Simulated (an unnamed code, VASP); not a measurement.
# GeSe2: VASP beside the unnamed code, part 2 of 2

Wanted: the spread between two codes on one cell, functional and k mesh. Of the first pair: The structure shown is the start of the unnamed-code relaxation below; VASP solves that cell, so the two are compared at the walk's first step.

VASP 6.6.1 and the unnamed code.

So far. Step 3 (VASP: single point, PBE, start cell, pair 1): The run ends at a pressure of -0.26 GPa, with forces up to 0.13 eV/Å.

## Step 6: VASP: single point, PBE, relaxed cell, pair 2

Level of this step: PBE; plane waves and PAW (Ge_d, Se) (VASP).

The same cell, functional, mesh and smearing now go to VASP, with its own data sets.

Contents of INCAR:

```
SYSTEM = GeSe2
PREC = Accurate
ENCUT = 410
EDIFF = 1E-06
NELM = 120
ISMEAR = 0
SIGMA = 0.1
LREAL = .FALSE.
ALGO = Normal
GGA = PE
NBANDS = 19
LORBIT = 11
LWAVE = .FALSE.
LCHARG = .FALSE.
ISIF = 2
LDIPOL = .TRUE.
IDIPOL = 3
DIPOL = 0.5 0.5 0.328
LVHAR = .TRUE.
LASPH = .TRUE.
GGA_COMPAT = .FALSE.
NELMDL = -8
KPAR = 2
```

Contents of POSCAR:

```
GeSe2
1.0
    3.5329731923      0.0000000000      0.0000000000
   -1.7664865961      3.0596445354      0.0000000000
    0.0000000000      0.0000000000     30.4600000000
Ge Se
1 2
Direct
    0.3333333333      0.6666666667      0.3282994091
    0.6666666667      0.3333333333      0.3836711088
    0.6666666667      0.3333333333      0.2729277093
```

Contents of KPOINTS:

```
Automatic mesh
0
Gamma
15 15 1
0 0 0
```

Potentials, in the order of the species: Ge_d and Se (PBE family, release 64).

Launch:

```bash
$ mpirun -np 2 vasp_std
```

Numbers of over 12 decimals in the logs are rounded to 6 here.

The log of the run:

```text
[... set-up lines as in an earlier step ...]
 entering main loop
       N       E                     dE             d eps       ncg     rms          rms(c)
DAV:   1     0.169144809740E+03    0.16914E+03   -0.99996E+03  1186   0.105E+03
DAV:   2     0.108467901512E+02   -0.15830E+03   -0.15410E+03  1379   0.221E+02
DAV:   3    -0.104902597316E+02   -0.21337E+02   -0.21130E+02  1431   0.989E+01
DAV:   4    -0.111504752796E+02   -0.66022E+00   -0.65828E+00  1351   0.225E+01
[...]
DAV:  20    -0.110322391988E+02   -0.51774E-05   -0.10701E-07  1041   0.171E-03    0.646E-04
DAV:  21    -0.110322414704E+02   -0.22716E-05   -0.30451E-08   958   0.129E-03    0.165E-04
DAV:  22    -0.110322424139E+02   -0.94355E-06   -0.34452E-08  1022   0.856E-04
   1 F= -.11032242E+02 E0= -.11029748E+02  d E =-.498942E-02
```

OUTCAR, selected parts (step 6):

```text
  Total       -0.0184651     -0.0184651     -0.0160684     -0.0000000      0.0000000      0.0000000
  in kB       -0.0898508     -0.0898508     -0.0781882     -0.0000000      0.0000000      0.0000000
  external PRESSURE =      -0.0859633 kB  Pullay stress =       0.0000000 kB

 POSITION                                       TOTAL-FORCE (eV/Angst)
 -----------------------------------------------------------------------------------
     -0.00000      2.03976     10.00000        -0.000000     -0.000000      0.000000
      1.76649      1.01988     11.68662         0.000000      0.000000      0.015123
      1.76649      1.01988      8.31338         0.000000     -0.000000     -0.015123
 -----------------------------------------------------------------------------------
    total drift:                                0.000001      0.000000      0.000440

  FREE ENERGIE OF THE ION-ELECTRON SYSTEM (eV)
  ---------------------------------------------------
  free  energy   TOTEN  =       -11.0322424139 eV

  energy  without entropy=      -11.0272529934  energy(sigma->0) =      -11.02974770

[... 1 part as in an earlier step ...]

[... 2 further parts left out ...]
[key lines of the parts left out:]
E-fermi :  -3.5644
```

The run ends at a pressure of -0.01 GPa, with forces up to 0.015 eV/Å.

## Step 7: Differences

What differs besides the data sets and the points named for the pairs above, as far as they apply: the data sets hold 46 valence electrons in the unnamed code (on its PAW soft_1 files) and 26 in VASP. Total energies have different zeros and are not compared.

The largest component of a force difference here is 15 meV/Å. Where the cell holds vacuum, a pressure given here is an average over it and none of the material.

## Step 8: unnamed code: zone-centre phonons, PBE

Second derivatives magnify differences that forces hide, and they need a tight electronic threshold.

The cell is taken from a series of runs on this material, whose earlier steps may have relaxed, scaled, displaced or heated it; both programs get it as it stands.

Contents of input.yaml:

```yaml
crystal:
  lattice:
    - [3.4281089123, 0.0, 0.0]
    - [-1.7140544561, 2.968829405, 0.0]
    - [0.0, 0.0, 30.46]
  atoms:
    - { symbol: Ge, position: [0.3333333333, 0.6666666667, 0.3282994091] }
    - { symbol: Se, position: [0.6666666667, 0.3333333333, 0.3846653142] }
    - { symbol: Se, position: [0.6666666667, 0.3333333333, 0.271933504] }
  periodic: [true, true, false]
kpoints:
  mp_grid: { grid: [15, 15, 1] }
hamiltonian:
  xc: pbe
  pseudopotentials: { kind: paw, paw: { folder: soft_1 } }
scf:
  occupations: { method: methfessel_paxton, width: 0.2 }
output:
  eigenvalues: true
phonons:
  method: dfpt
```

Launch:

```bash
$ dft run input.yaml --threads 4 --pin off --max-ram 16384MiB --backend cpu --events-out ev --progress --plain --runs-dir out
```

The log of the run:

```text
[...]
ASR residual: 9.991e-5 → 0.000e0 eV/Å²; symmetrization residual: 3.793e-5 eV/Å²
  The last average, over the group as it would stand without the narrowing to the FFT grids, took up to 3.045e-5 eV/Å² of the zone centre's force constants
  ASR residual per site (eV/Å²): 2.59e-5 9.99e-5 3.72e-5
  Γ frequencies (cm⁻¹): -57.27 -57.27 0.00 0.00 0.00 133.49 133.49 143.65 154.96
  non-analytic LO–TO correction: not included (Born effective charges unavailable; polar crystals: no LO–TO splitting at Γ)
[key lines of the parts left out:]
SCF converged after 11 iterations
Free energy (F): -15232.622739 eV
Fermi energy:    -5.446097 eV
```

The job ended after 1.7 min (4 threads of Arm Neoverse V1, shared host; peak memory 2 GiB).

## Step 9: VASP: zone-centre phonons, PBE

The same cell, functional, mesh and smearing now go to VASP, with its own data sets.

INCAR, as its differences from that of step 6:

```diff
@@ -2,7 +2,7 @@
 PREC = Accurate
-ENCUT = 410
-EDIFF = 1E-06
+ENCUT = 500
+EDIFF = 1E-08
 NELM = 120
-ISMEAR = 0
-SIGMA = 0.1
+ISMEAR = 1
+SIGMA = 0.2
 LREAL = .FALSE.
@@ -19,2 +19,3 @@
 LVHAR = .TRUE.
+IBRION = 8
 LASPH = .TRUE.
```

Contents of POSCAR:

```
GeSe2
1.0
    3.4281089123      0.0000000000      0.0000000000
   -1.7140544561      2.9688294050      0.0000000000
    0.0000000000      0.0000000000     30.4600000000
Ge Se
1 2
Direct
    0.3333333333      0.6666666667      0.3282994091
    0.6666666667      0.3333333333      0.3846653142
    0.6666666667      0.3333333333      0.2719335040
```

KPOINTS is that of step 6.

Launch:

```bash
$ mpirun -np 2 vasp_std
```

The log of the run:

```text
[... set-up lines as in an earlier step ...]
 entering main loop
       N       E                     dE             d eps       ncg     rms          rms(c)
DAV:   1     0.187430871051E+03    0.18743E+03   -0.10841E+04  1122   0.121E+03
DAV:   2     0.137262101811E+02   -0.17370E+03   -0.16774E+03  1356   0.238E+02
DAV:   3    -0.102669919131E+02   -0.23993E+02   -0.23883E+02  1384   0.109E+02
DAV:   4    -0.110744885203E+02   -0.80750E+00   -0.79685E+00  1440   0.253E+01
[...]
DAV:  26    -0.109729994846E+02   -0.98077E-07    0.11008E-09   986   0.935E-05    0.104E-05
DAV:  27    -0.109729994966E+02   -0.11998E-07    0.15863E-09   945   0.523E-05    0.880E-06
DAV:  28    -0.109729995049E+02   -0.82164E-08    0.15879E-09   884   0.385E-05
   1 F= -.10973000E+02 E0= -.10971832E+02  d E =-.350198E-02
 Linear response reoptimize wavefunctions to high precision
DAV:   1    -0.109729995062E+02   -0.13251E-08    0.16241E-09   931   0.244E-05
DAV:   2    -0.109729995062E+02   -0.40018E-10    0.16253E-09   672   0.156E-05
[...]
RMM:  11    -0.729400382464E-01   -0.30633E-07   -0.13893E-08  9524   0.268E-05    0.372E-06
RMM:  12    -0.729400679147E-01   -0.29668E-07   -0.74277E-09  8791   0.170E-05    0.711E-07
RMM:  13    -0.729400723410E-01   -0.44264E-08   -0.80763E-09  6754   0.115E-05    0.302E-07
 first order change of Fermi-energy  -0.18468E-06
 force on displaced ion       2 direction 1 :  -0.343   0.002  -0.001
 Linear response progress:
  Degree of freedom:   4/  4
       N       E                     dE             d eps       ncg     rms          rms(c)
RMM:   1    -0.151481812835E+00   -0.15148E+00   -0.29926E-02  2334   0.185E+00
RMM:   2    -0.125291570869E+00    0.26190E-01   -0.16199E-02  2063   0.622E-01    0.359E-01
RMM:   3    -0.138693387064E+00   -0.13402E-01   -0.22648E-02  2085   0.486E-01    0.590E-01
RMM:   4    -0.115704065763E+00    0.22989E-01   -0.61321E-03  2142   0.287E-01    0.613E-02
[...]
RMM:  17    -0.116151340812E+00    0.65568E-06   -0.47760E-08  2172   0.745E-05    0.439E-06
RMM:  18    -0.116151212963E+00    0.12785E-06   -0.22391E-08  2165   0.414E-05    0.242E-06
RMM:  19    -0.116151203901E+00    0.90613E-08    0.57546E-09  2112   0.296E-05    0.115E-06
 first order change of Fermi-energy  -0.49984E+00
 force on displaced ion       2 direction 3 :   0.000  -0.000  -6.407
 Linear response finished
```

From OUTCAR (step 9):

```text
  Total        1.6810760      1.6810760      0.0407520      0.0000000      0.0000000      0.0000000
  in kB        8.6881673      8.6881673      0.2106153      0.0000000      0.0000000      0.0000000
  external PRESSURE =       5.8623166 kB  Pullay stress =       0.0000000 kB

 POSITION                                       TOTAL-FORCE (eV/Angst)
 -----------------------------------------------------------------------------------
     -0.00000      1.97922     10.00000        -0.000000      0.000000     -0.000000
      1.71405      0.98961     11.71691         0.000000     -0.000000      0.016634
      1.71405      0.98961      8.28309         0.000000      0.000000     -0.016634
 -----------------------------------------------------------------------------------
    total drift:                                0.000002     -0.000001     -0.000163

[... 1 part as in an earlier step ...]

[... 1 further part left out ...]
```

Energies printed during the response cycles are not total energies of the cell.

## Step 10: Comparison

What differs besides the data sets and the points named for the pairs above, as far as they apply: the data sets hold 46 valence electrons in the unnamed code (on its PAW soft_1 files) and 26 in VASP; the cutoff is 420 eV in the unnamed code and 500 eV in VASP. Total energies have different zeros and are not compared.

Compared:

```
                              quantity  unnamed   VASP  difference
frequency 1 of the sorted lists (cm⁻¹)   -57.3  -156.8       +99.5
```

That frequency is where the two lists differ most. Here are all the zone-centre modes by rising frequency (cm⁻¹; imaginary ones negative). Three are rigid translations and should lie at zero:

```csv
program,modes
unnamed code,"-57.3, -57.3, 0.0, 0.0, 0.0, 133.5, 133.5, 143.7, 155.0"
VASP,"-156.8, -57.3, -57.3, -0.7, -0.7, 135.0, 135.0, 144.7, 158.3"
```

Not compared: the zone-centre modes one by one (VASP has an acoustic mode far from zero). Where the cell holds vacuum, a pressure given here is an average over it and none of the material.

## Step 11: Results

```
r.m.s. force difference (single point, PBE, start cell, pair 1)          : 7.0 meV/Å
r.m.s. force difference (single point, PBE, relaxed cell, pair 2)        : 7.1 meV/Å
difference in frequency 1 of the sorted lists (zone-centre phonons, PBE) : 100 cm⁻¹
```

**Reading.** The r.m.s. force difference is 7.1 meV/Å (single point, PBE, relaxed cell, pair 2), within the 12 meV/Å picked in this series as the mark of a large difference. The data sets hold unlike numbers of valence electrons (46 in the unnamed code and 26 in VASP), so part of the differences may come from the potentials. What causes the difference of the zone-centre phonons, PBE pair stays open here. 1 further pair of this series is not shown here. How closely two codes agree says nothing of how well the functional describes the real material.

## Correction: the dipole correction in a response run

The input of VASP's phonon run in step 9 combines linear response (IBRION = 8) with the dipole correction (LDIPOL). VASP doesn't warn of that, but in this version the combination can spoil the modes that move atoms along the normal. The modes show it: a free slab can be moved in any direction at no cost, so three of them must be zero, yet only two lie within 10 cm⁻¹ of zero.

The rerun leaves the dipole correction out. Changes to INCAR:

```diff
-LDIPOL = .TRUE.
-IDIPOL = 3
-DIPOL = 0.5 0.5 0.328
-LVHAR = .TRUE.
-KPAR = 2
+KPAR = 4
```

KPAR shares the k points among the ranks. The runs side by side:

| run | LDIPOL |
| --- | --- |
| first run | on |
| rerun | off |
| finite displacements | on |

The modes in cm⁻¹, with imaginary ones negative and each column sorted, so that a row need not be the same vibration throughout:

| no. | first run | rerun | finite displacements | unnamed code, unchanged |
| --- | --- | --- | --- | --- |
| 1 | -156.8 | -57.3 | -57.3 | -57.3 |
| 2 | -57.3 | -57.3 | -57.3 | -57.3 |
| 3 | -57.3 | -0.7 | -0.5 | 0.0 |
| 4 | -0.7 | -0.7 | -0.5 | 0.0 |
| 5 | -0.7 | -0.2 | -0.2 | 0.0 |
| 6 | 135.0 | 135.0 | 134.8 | 133.5 |
| 7 | 135.0 | 135.0 | 134.8 | 133.5 |
| 8 | 144.7 | 144.4 | 144.5 | 143.7 |
| 9 | 158.3 | 155.9 | 156.1 | 155.0 |

Finite displacements (IBRION = 6) are an independent check, and do work with the dipole correction. Row by row, the rerun and that check differ by at most 0.3 cm⁻¹. The first run was on 2 MPI ranks of Intel Xeon Platinum 8488C (Sapphire Rapids), shared host. The new runs used another build of VASP 6.6.1, on 4 MPI ranks of AMD EPYC (Zen 4) in a virtual machine, shared host.

Row by row, the first run and the rerun differ most at no. 1 (-156.8 against -57.3 cm⁻¹) and no. 3 (-57.3 against -0.7 cm⁻¹). Row by row, the rerun and the unnamed code differ by at most 1.5 cm⁻¹. The new values replace the first ones. The other numbers above are still those of the first settings.

[Lines on the potential files, build, host, timing and source positions are cut from VASP's logs without a mark.]

[Logs are printed without paths, hosts, clocks, repeated set-up lines and the standing remarks that a program may print on its own settings, such as how far it seeks lower states.]

[Hosts, paths, dates, database ids (printed as entryN), source tags and the programs' standing remarks are cut or masked in the printed files.]

[VASP runs that did not converge can be left out without a line of their own.]
